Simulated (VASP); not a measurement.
Here is a VASP 6.6.1 calculation.

The input POSCAR:

```
HfO2
1.0
    0.0000000000      2.5575000000      2.5575000000
    2.5575000000      0.0000000000      2.5575000000
    2.5575000000      2.5575000000      0.0000000000
Hf O
1 2
Direct
    0.0000000000      0.0000000000      0.0000000000
    0.7500000000      0.7500000000      0.7500000000
    0.2500000000      0.2500000000      0.2500000000
```

Contents of INCAR.step1:

```
SYSTEM = HfO2
ALGO = Normal
EDIFF = 1E-8
ENCUT = 500
GGA = PE
ISMEAR = 0
KPAR = 4
LASPH = .TRUE.
LCHARG = .FALSE.
LREAL = .FALSE.
LWAVE = .TRUE.
NELM = 60
PREC = Accurate
SIGMA = 0.01
```

INCAR.step2

```
SYSTEM = HfO2
ALGO = Exact
EDIFF = 1E-8
ENCUT = 500
GGA = PE
ISMEAR = 0
ISTART = 1
KPAR = 4
LASPH = .TRUE.
LCHARG = .FALSE.
LOPTICS = .TRUE.
LREAL = .FALSE.
LWAVE = .TRUE.
NBANDS = 226
NELM = 1
PREC = Accurate
SIGMA = 0.01
```

The input INCAR.step3:

```
SYSTEM = HfO2
ALGO = EVGW0
EDIFF = 1E-8
ENCUT = 500
ENCUTGW = 200
GGA = PE
ISMEAR = 0
ISTART = 1
KPAR = 4
LASPH = .TRUE.
LCHARG = .FALSE.
LREAL = .FALSE.
LWAVE = .FALSE.
NBANDS = 226
NBANDSGW = 20
NELMGW = 1
NOMEGA = 50
PREC = Accurate
PRECFOCK = Fast
SIGMA = 0.01
```

KPOINTS

```
k-points
0
G
  4 4 4
  0 0 0
```

Potentials or basis: VASP PAW PBE potentials, release 64 (Hf_sv_GW, O_GW).

Run with:

```console
$ cat potpaw_PBE.64/Hf_sv_GW/POTCAR potpaw_PBE.64/O_GW/POTCAR > POTCAR
$ cp INCAR.step1 INCAR
$ mpirun -np 4 vasp_std > vasp.out
$ cp INCAR.step2 INCAR
$ mpirun -np 4 vasp_std > vasp.out
$ cp INCAR.step3 INCAR
$ mpirun -np 4 vasp_std > vasp.out
```

Task: Estimate the quasiparticle gap.

Result: 5.12 eV.

Task: What does it give for the least direct quasiparticle gap?

Result: 5.12 eV.

Task: Predict the band gap on the k mesh, mean-field level.

Result: 3.72 eV, direct.

Caveat: the k mesh is coarse (spacing up to 0.53 Å⁻¹), so the values aren't converged; screening cutoff and mesh are small and nothing is extrapolated, so the quasiparticle values aren't converged; spin-orbit coupling is left out, which moves the levels of the heavy elements. A k mesh can miss the band edges.

A second look at the settings:

There is a fault in the input of the VASP run above. The frequency grid, with NOMEGA = 50 and OMEGAMAX left to VASP, is too coarse. By default VASP stretches the grid to reach the deepest valence level, and Hf_sv_GW holds deep semicore states, so few points are left for the transitions near the gap.

The run was repeated with these lines in the INCAR, and nothing else changed:

```
NOMEGA = 96
OMEGAMAX = 30
```

A third run, with NOMEGA = 192, tests whether that is enough.

|  | first run | second run | third run |
| --- | --- | --- | --- |
| quasiparticle gap (eV) | 5.12 | 5.04 | 5.02 |

The coarse grid made the gap 0.08 eV wider than the second run's. Refining further moves it by only 0.02 eV, so about 5.02 eV is the value to keep from these settings. The k mesh, the bands and the response cutoff are unchanged, so this says nothing about their convergence.

All runs used VASP 6.6.1, the later ones in a build with local bug fixes that don't change this comparison. The second took 222 s on one core of an Intel Xeon 6975P-C, on a shared host.
